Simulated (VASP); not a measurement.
Crystal: NaIr2.

```
Na Ir
1.0
     3.50732    0.00000    0.00000
     0.00000    3.50732    0.00000
     0.00000    0.00000   10.57204
Na Ir
2 4
Direct
  0.00000 0.00000 0.00000
  0.50000 0.50000 0.50000
  0.00000 0.50000 0.26133
  0.00000 0.50000 0.76133
  0.50000 0.00000 0.23867
  0.50000 0.00000 0.73867
```

```yaml
Program: VASP 6.6.1
Task: relaxation of cell and atoms
Functional: PBE
Potentials_or_basis: VASP PAW PBE potentials, release 64 (Na_pv, Ir)
Cutoff: 600 eV
k_mesh: 6 × 6 × 2
Occupations: gaussian, width 0.1 eV
Spin: no spin polarisation
```

At the start: pressure 0.9 GPa; volume 21.67 Å³/atom.

**Question.** Where does the relaxation end?

**Answer.** Over 17 steps the energy falls by 33.9 meV/atom and the volume is 21.76 Å³/atom (+0.4 %); space group P4_2/nmc (No. 137, to 0.1 Å) before, I4/mmm (No. 139, to 0.1 Å).

Step by step:
| step | energy change (eV) | largest force (eV/Å) | pressure (GPa) | volume (Å³) |
| --- | --- | --- | --- | --- |
| 1 | 0.0000 | 0.1874 | 0.89 | 130.05 |
| 2 | -0.0034 | 0.3063 | -1.51 | 132.33 |
| 3 | -0.0071 | 0.2774 | -0.54 | 131.38 |
| 4 | -0.0189 | 0.2581 | -0.85 | 131.69 |
| 5 | -0.0627 | 0.6561 | -1.54 | 132.62 |
| 6 | -0.1512 | 0.1637 | -3.47 | 134.50 |
| 7 | -0.1581 | 0.4032 | -2.67 | 133.75 |
| 8 | -0.1641 | 0.1870 | -2.98 | 134.05 |
| 9 | -0.1684 | 0.1064 | -2.89 | 133.94 |
| 10 | -0.1730 | 0.0670 | -2.74 | 133.72 |
| 11 | -0.1784 | 0.0570 | -2.48 | 133.46 |
| 12 | -0.1913 | 0.0310 | -1.75 | 132.68 |
| 13 | -0.2019 | 0.0208 | -0.18 | 131.12 |
| 14 | -0.2019 | 0.0233 | -0.13 | 131.07 |
| 15 | -0.2021 | 0.0192 | -0.13 | 131.02 |
| 16 | -0.2026 | 0.0133 | -0.08 | 130.88 |
| 17 | -0.2032 | 0.0022 | -0.03 | 130.59 |

Final structure:
```xyz
6
Lattice="3.5313 0.0000 0.0000 0.0000 3.5313 0.0000 0.0000 0.0000 10.4720" Properties=species:S:1:pos:R:3 pbc="T T T"
Na    0.0000    0.0000    0.0000
Na    1.7656    1.7656    5.2360
Ir    0.0000    1.7656    2.6182
Ir    0.0000    1.7656    7.8541
Ir    1.7656    0.0000    2.6178
Ir    1.7656    0.0000    7.8538
```

Caveat: the highest band isn't always empty, so the run may have too few bands.

Timing: the PBE cell relaxation behind this (6 atoms in its input) took 27 min (wall time) on one MPI rank of Intel Xeon 8259CL. Launch command: `mpirun -np 1 vasp_std > vasp.out`. The host was shared, so the time is rough.

A second look at the settings:

The output of the VASP run above holds a warning:

```
Your highest band is occupied at some k-points! Unless you are
performing a calculation for an insulator or semiconductor, without
unoccupied bands, you have included TOO FEW BANDS!! Please increase
the parameter NBANDS in file INCAR to ensure that the highest band
is unoccupied at all k-points. It is always recommended to include
a few unoccupied bands to accelerate the convergence of
molecular-dynamics runs (even for insulators or semiconductors),
since the presence of unoccupied bands improves wavefunction
prediction and helps to suppress 'band-crossings'.
```

With 30 bands the highest one wasn't always empty. A run without an empty band can't tell whether further states should be occupied, and if they should, its results are off.

So the calculation was run again with this line in the INCAR, and nothing else changed:

```
NBANDS = 42
```

The warning no longer appears.

|  | first run | second run |
| --- | --- | --- |
| relaxed volume per atom (Å³) | 21.76 | 21.76 |
| relaxed length of the first cell vector (Å) | 3.531 | 3.532 |
| relaxed length of the third cell vector (Å) | 10.472 | 10.470 |

Here the values hardly move, which could only be known by checking.

Both runs used VASP 6.6.1, the later one in a build with local bug fixes. The second took 9.1 min on one core of an Intel Xeon 6975P-C, on a shared host.
